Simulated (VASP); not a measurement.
# HfS2 with PBE: from relaxation to properties, part 5 of 7

Aim: relax HfS2 with PBE, compute its properties on that cell and hold them against experiment. The start is a computed cell from the Materials Project.

VASP 6.6.1; PBE; plane waves and PAW (Hf_pv, S).

So far, gap on the k-mesh (eV): 1.28 in steps 2, 3, 4 and 6. The relaxed cell has a = 3.647, c = 6.614 Å (conventional setting).

## Step 7: Zone-centre phonons (PBE) (continued)

OUTCAR, selected parts (step 7):

```text
   NELECT =      22.0000    total number of electrons

  Total        0.0083108      0.0083108      0.0132532      0.0000000      0.0000000      0.0000000
  in kB        0.1747809      0.1747809      0.2787222      0.0000000      0.0000000      0.0000000
  external PRESSURE =       0.2094280 kB  Pullay stress =       0.0000000 kB

 POSITION                                       TOTAL-FORCE (eV/Angst)
 -----------------------------------------------------------------------------------
      0.00000      0.00000      0.00000         0.000000      0.000000      0.000000
      1.82352      1.05281      5.17150        -0.000000      0.000000      0.005255
     -0.00000      2.10562      1.44225         0.000000     -0.000000     -0.005255
 -----------------------------------------------------------------------------------
    total drift:                                0.000000      0.000000     -0.000000

 MACROSCOPIC STATIC DIELECTRIC TENSOR (including local field effects in DFT)
 ------------------------------------------------------
          10.367110    -0.000000     0.000000
          -0.000000    10.367110     0.000000
           0.000000     0.000000     3.546315
 ------------------------------------------------------

 PIEZOELECTRIC TENSOR (including local field effects)  for field in x, y, z        (C/m^2)
          XX          YY          ZZ          XY          YZ          ZX
  --------------------------------------------------------------------------------
  x     0.00000     0.00000     0.00000     0.00000     0.00000     0.00000
  y     0.00000     0.00000     0.00000     0.00000     0.00000     0.00000
  z     0.00000     0.00000     0.00000     0.00000     0.00000     0.00000

 BORN EFFECTIVE CHARGES (including local field effects) (in |e|, cummulative output)
 ---------------------------------------------------------------------------------
 ion    1
    1     7.34979     0.00000     0.00000
    2     0.00000     7.34979    -0.00000
    3     0.00000    -0.00000     1.44567
 ion    2
    1    -3.67490     0.00000     0.00000
    2     0.00000    -3.67490     0.00000
    3     0.00000     0.00000    -0.72283
 ion    3
    1    -3.67490     0.00000     0.00000
    2     0.00000    -3.67490     0.00000
    3     0.00000     0.00000    -0.72283

 Eigenvectors and eigenvalues of the dynamical matrix
 ----------------------------------------------------

   1 f  =    9.475734 THz    59.537792 2PiTHz  316.076461 cm-1    39.188469 meV
             X         Y         Z           dx          dy          dz
      0.000000  0.000000  0.000000    -0.000000    0.000000   -0.000000
      1.823523  1.052812  5.171504    -0.000000    0.000000   -0.707107
     -0.000000  2.105624  1.442245     0.000000   -0.000000    0.707107

   2 f  =    9.077343 THz    57.034630 2PiTHz  302.787581 cm-1    37.540859 meV
             X         Y         Z           dx          dy          dz
      0.000000  0.000000  0.000000    -0.000000   -0.000000    0.514234
      1.823523  1.052812  5.171504    -0.000000    0.000000   -0.606450
     -0.000000  2.105624  1.442245     0.000000   -0.000000   -0.606450

   3 f  =    7.556090 THz    47.476315 2PiTHz  252.044040 cm-1    31.249464 meV
             X         Y         Z           dx          dy          dz
      0.000000  0.000000  0.000000    -0.000000   -0.000000    0.000000
      1.823523  1.052812  5.171504    -0.000082   -0.707107    0.000000
     -0.000000  2.105624  1.442245     0.000082    0.707107    0.000000

   4 f  =    7.556090 THz    47.476315 2PiTHz  252.044040 cm-1    31.249464 meV
             X         Y         Z           dx          dy          dz
      0.000000  0.000000  0.000000    -0.000000   -0.000000    0.000000
      1.823523  1.052812  5.171504     0.707107   -0.000082   -0.000000
     -0.000000  2.105624  1.442245    -0.707107    0.000082   -0.000000

   5 f  =    4.076422 THz    25.612917 2PiTHz  135.974813 cm-1    16.858721 meV
             X         Y         Z           dx          dy          dz
      0.000000  0.000000  0.000000    -0.000118    0.512835   -0.000000
      1.823523  1.052812  5.171504     0.000140   -0.607042   -0.000000
     -0.000000  2.105624  1.442245     0.000140   -0.607042   -0.000000

   6 f  =    4.076422 THz    25.612917 2PiTHz  135.974813 cm-1    16.858721 meV
             X         Y         Z           dx          dy          dz
      0.000000  0.000000  0.000000    -0.512835   -0.000118   -0.000000
      1.823523  1.052812  5.171504     0.607042    0.000140    0.000000
     -0.000000  2.105624  1.442245     0.607042    0.000140    0.000000

   7 f/i=    0.001107 THz     0.006958 2PiTHz    0.036938 cm-1     0.004580 meV
             X         Y         Z           dx          dy          dz
      0.000000  0.000000  0.000000    -0.000000   -0.000000   -0.857650
      1.823523  1.052812  5.171504    -0.000000   -0.000000   -0.363618
     -0.000000  2.105624  1.442245    -0.000000   -0.000000   -0.363618

   8 f/i=    0.006150 THz     0.038642 2PiTHz    0.205145 cm-1     0.025435 meV
             X         Y         Z           dx          dy          dz
      0.000000  0.000000  0.000000    -0.417503    0.750128   -0.000000
      1.823523  1.052812  5.171504    -0.176355    0.316857   -0.000000
     -0.000000  2.105624  1.442245    -0.176355    0.316857   -0.000000

   9 f/i=    0.006150 THz     0.038642 2PiTHz    0.205145 cm-1     0.025435 meV
             X         Y         Z           dx          dy          dz
      0.000000  0.000000  0.000000    -0.750128   -0.417503    0.000000
      1.823523  1.052812  5.171504    -0.316857   -0.176355    0.000000
     -0.000000  2.105624  1.442245    -0.316857   -0.176355    0.000000

 MACROSCOPIC STATIC DIELECTRIC TENSOR IONIC CONTRIBUTION
 ------------------------------------------------------
          40.108436    -0.000000    -0.000000
          -0.000000    40.108436     0.000000
          -0.000000     0.000000     0.312012
 ------------------------------------------------------

 ELASTIC MODULI CONTR FROM IONIC RELAXATION (kBar)
 Direction    XX          YY          ZZ          XY          YZ          ZX
 --------------------------------------------------------------------------------
 XX        -403.9914   -276.4550   -585.0333      0.0000    209.1779     -0.0000
 YY        -276.4550   -403.9914   -585.0333      0.0000   -209.1779     -0.0000
 ZZ        -585.0333   -585.0333  -1005.9982      0.0000     -0.0000     -0.0000
 XY           0.0000      0.0000      0.0000    -63.7682      0.0000    191.7107
 YZ         209.1779   -209.1779     -0.0000      0.0000   -686.1630     -0.0000
 ZX          -0.0000     -0.0000     -0.0000    191.7107     -0.0000   -576.3528
 --------------------------------------------------------------------------------

 PIEZOELECTRIC TENSOR IONIC CONTR  for field in x, y, z        (C/m^2)
          XX          YY          ZZ          XY          YZ          ZX
  --------------------------------------------------------------------------------
  x     0.00000    -0.00000     0.00000    -0.00000    -0.00000     0.00000
  y     0.00000    -0.00000     0.00000     0.00000    -0.00000    -0.00000
  z     0.00000     0.00000     0.00000     0.00000     0.00000    -0.00000

[... 8 parts as in an earlier step ...]

[... 3 further parts left out ...]
```

Energies printed during the response cycles are not total energies of the cell. The dielectric response converges more slowly with the mesh than energies do, so tensor and charges may still move on a finer one.

This step gave:

* bands: 17
* irreducible k-points: 17
* pressure of the cell: 0.02094 GPa
* largest force of the cell: 0.005255 eV/Å
* Fermi energy: 2.338 eV
* conduction bottom at k: 0.5, 0, 0.3333
* gap on the k-mesh: 1.279 eV
* least direct gap on the k-mesh: 2.075 eV

Electronic dielectric tensor with local fields:

```
10.37  0.00  0.00
 0.00 10.37  0.00
 0.00  0.00  3.55
```

Ionic part of the static dielectric tensor:

```
40.11  0.00  0.00
 0.00 40.11  0.00
 0.00  0.00  0.31
```

Born effective charge (e), principal values of the symmetric part by kind of site:

```csv
atom,atoms with these values,low,middle,high,mean
Hf1,1,1.45,7.35,7.35,5.38
S2,2,-3.67,-3.67,-0.72,-2.69
```

In full for S2:

```
-3.67  0.00  0.00
 0.00 -3.67  0.00
 0.00  0.00 -0.72
```

Lines of the infrared spectrum (strongest = 100):

```csv
position (cm⁻¹),lines merged,"squared mode dipole, relative"
136,2,100
252,2,0.0
303,1,1.9
316,1,0.0
```

Transverse limit, no LO-TO splitting. Modes at Γ, with each element's share of the kinetic energy:

```csv
mode,frequency (cm⁻¹),symmetry,IR,Hf %,S %
1,-0.2,acoustic,2.5e-6,74,26
2,-0.2,acoustic,2.5e-6,74,26
3,0.0,acoustic,1.1e-9,74,26
4,136.0,Eu,1.1,26,74
5,136.0,Eu,1.1,26,74
6,252.0,Eg,0,0,100
7,252.0,Eg,0,0,100
8,302.8,A2u,0.044,26,74
9,316.1,A1g,0,0,100
```

Displacements in mode 4 (136.0 cm⁻¹), the largest set to 1:
```
Hf1 -0.36  0.00  0.00
S2   1.00  0.00  0.00
S3   1.00  0.00  0.00
```

Displacements in mode 6 (252.0 cm⁻¹), the largest set to 1:
```
Hf1  0.00  0.00  0.00
S2   1.00  0.00  0.00
S3  -1.00  0.00  0.00
```

The Born charges sum to zero; the printed set may have that rule imposed, so this is no test. By the characters of their eigenvectors the optical modes sort into (cm⁻¹) Raman active: Eg 252, A1g 316; infrared active: Eu 136, A2u 303. With a centre of inversion no mode is active in both.

Measured cost of this study's runs, whether or not they are used above (VASP, PBE, HfS2, 3 atoms, cutoff 400 eV), all on 2 MPI ranks of AMD EPYC 7R43 (Zen 3), shared host:

| run | k-mesh | runs | wall time |
| --- | --- | --- | --- |
| cell relaxation | 6×6×3 | 2 | 23 s to 2.5 min each |
| SCF | 6×6×3 | 1 | 23 s |
| SCF and bands | 6×6×3 | 1 | 1.8 min |
| SCF and DOS | 9×9×5 | 1 | 47 s |
| DFPT phonons and dielectric response | 6×6×3 | 1 | 6.6 min |
| dielectric response | 7×7×4 | 1 | 4.4 min |
| SCF and optical response | 9×9×5 | 1 | 55 s |

## Correction: LASPH was left off and too coarse a k mesh for the dielectric tensor

The input of the phonon run of HfS2 at PBE doesn't set LASPH, which is off by default. Inside the PAW spheres, exchange and correlation then miss part of what the density's non-spherical shape contributes. That usually matters most for d and f shells, such as those of Hf, and VASP doesn't warn of it.

The dielectric tensor of the same run comes from a 6×6×3 mesh. It converges far more slowly with the k mesh than the energy does, because the transitions with the least energy weigh most and often lie in a small part of the zone. VASP doesn't warn of that, so only denser meshes can show it.

The rerun turns LASPH on and has a denser mesh (without the modes, to save time). Changes to INCAR:

```diff
-IBRION = 8
+LASPH = .TRUE.
```

KPOINTS:

```
Automatic mesh
0
Gamma
18 18 9
0 0 0
```

VASP rounds the bands to 24 for these ranks. Before and after:

| run | LASPH | k mesh | ε∞ xx | Born charge xx of the first Hf (e) | Born charge zz of the first Hf (e) | Born charge xx of the first S (e) | wall time |
| --- | --- | --- | --- | --- | --- | --- | --- |
| first run | off | 6×6×3 | 10.367 | 7.350 | 1.446 | -3.675 | 6.6 min |
| the same again | off | 6×6×3 | 10.368 | 7.350 | 1.446 | -3.675 | 75 s |
| test | on | 9×9×5 | 9.207 | 6.811 | 1.424 | -3.405 | 83 s |
| test | on | 12×12×6 | 8.956 | 6.729 | 1.421 | -3.364 | 2.3 min |
| rerun | on | 18×18×9 | 8.897 | 6.714 | 1.422 | -3.357 | 5.7 min |

The last two rows agree within 0.060 in ε∞ and 0.015 e, so these results are converged in these settings to about that. The first run was on 2 MPI ranks of AMD EPYC 7R43 (Zen 3), shared host. The new runs used another build of VASP 6.6.1, on 16 MPI ranks of AMD EPYC (Zen 3) in a virtual machine, shared host.

ε∞ xx goes from 10.367 to 8.897 (-14.2 %), the Born charge xx of the first Hf goes from 7.350 to 6.714 e (-8.6 %) and the Born charge xx of the first S goes from -3.675 to -3.357 e (-8.6 %). These values supersede the first ones. Other numbers and conclusions above still rest on the first settings, and may be off too.

[end of part 5 of 7]

[Lines on the potential files, build, host, timing and source positions are cut from VASP's logs without a mark.]

[Logs are printed without paths, hosts, clocks, repeated set-up lines and the standing remarks that a program may print on its own settings, such as how far it seeks lower states.]

[Hosts, paths, dates, database ids (printed as entryN), source tags and the programs' standing remarks are cut or masked in the printed files.]

[A measured line is paired with the nearest computed mode of its activity, which favours agreement.]

[In band tables of VASP the shares of atoms and orbitals are scaled to a sum of 1 inside the atoms' spheres.]
